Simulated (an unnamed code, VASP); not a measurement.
One calculation of MgO, two programs

INCAR

```
PREC = Accurate
ENCUT = 600
EDIFF = 1E-6
ISMEAR = 0
SIGMA = 0.05
LREAL = F
LASPH = T
NELM = 120
ALGO = Normal
ISIF = 2
LWAVE = F
LCHARG = T
GGA = CA
LELF = T
LVHAR = T
NBANDS = 15
GGA_COMPAT = F
```

KPOINTS

```
regular mesh
0
Gamma
  9 9 8
```

POSCAR

```
MgO
1.0
    2.9820912170      0.0000000000      0.0000000000
   -1.4910456085      2.5825667503      0.0000000000
    0.0000000000      0.0000000000      2.6796800000
Mg O
1 1
Direct
    0.0000000000      0.0000000000      0.0000000000
    0.3333333333      0.6666666667      0.5000000000
```

Input for the unnamed code:

```yaml
crystal:
  lattice:
    - [2.982091217, 0.0, 0.0]
    - [-1.4910456085, 2.5825667503, 0.0]
    - [0.0, 0.0, 2.67968]
  atoms:
    - { symbol: Mg, position: [0.0, 0.0, 0.0] }
    - { symbol: O, position: [0.3333333333, 0.6666666667, 0.5] }
basis:
  ecutwfc: 420
kpoints:
  mp_grid: { grid: [9, 9, 8] }
hamiltonian:
  xc: lda
scf:
  occupations: { method: gaussian, width: 0.05 }
output:
  forces: true
  stress: true
  eigenvalues: true
```

Change from the starting cell: strain +0.015 along x and y, +0.000 along z, atoms carried along.

Alike in both runs: task single point; functional LDA; k mesh 9 × 9 × 8; occupations gaussian, width 0.05 eV; no spin polarisation.

```csv
,VASP,unnamed code
version,VASP 6.6.1,unnamed code
potentials or method,"VASP PAW LDA potentials, release 64 (Mg_sv, O), cutoff 600 eV","scalar-relativistic, plane waves, PAW"
valence electrons in the cell,16,16
```

```csv
,VASP,unnamed code,unnamed code less VASP
gap on the k mesh at the Fermi level (eV),2.67,2.65,-0.024
least direct gap on the mesh (eV),3.04,3.02,-0.022
```

LDA's correlation is that of Perdew and Zunger in VASP and of Perdew and Wang (1992) in the unnamed code.

Noted on VASP's run: the cutoff is short for stress, so the pressure is rough.

Refining the calculation:

There is a fault in the input of the VASP run above. ENCUT = 600 eV leaves little margin over the default cutoff (ENMAX) of the Mg_sv potential. An incomplete basis shows most in the stress, where it acts as a false pressure (Pulay stress), and so also in a relaxed cell. The usual choice for stresses is about 1.3 times the largest ENMAX.

The run was repeated with this line in the INCAR, and nothing else changed:

```
ENCUT = 650
```

|  | first run | second run |
| --- | --- | --- |
| pressure (GPa) | -12.33 | -12.65 |
| gap on the k mesh (eV) | 2.67 | 2.67 |

With the change the pressure falls by 0.32 GPa. As far as this setting goes, the second run's values are the better ones. The other settings and the input cell are as before, and weren't tested.

Both runs used VASP 6.6.1, the later one in a build with local bug fixes that don't change this comparison.

The VASP run was launched with:

```sh
cat potpaw_LDA.64/Mg_sv/POTCAR potpaw_LDA.64/O/POTCAR > POTCAR
mpirun -np 1 vasp_std > vasp.out
```
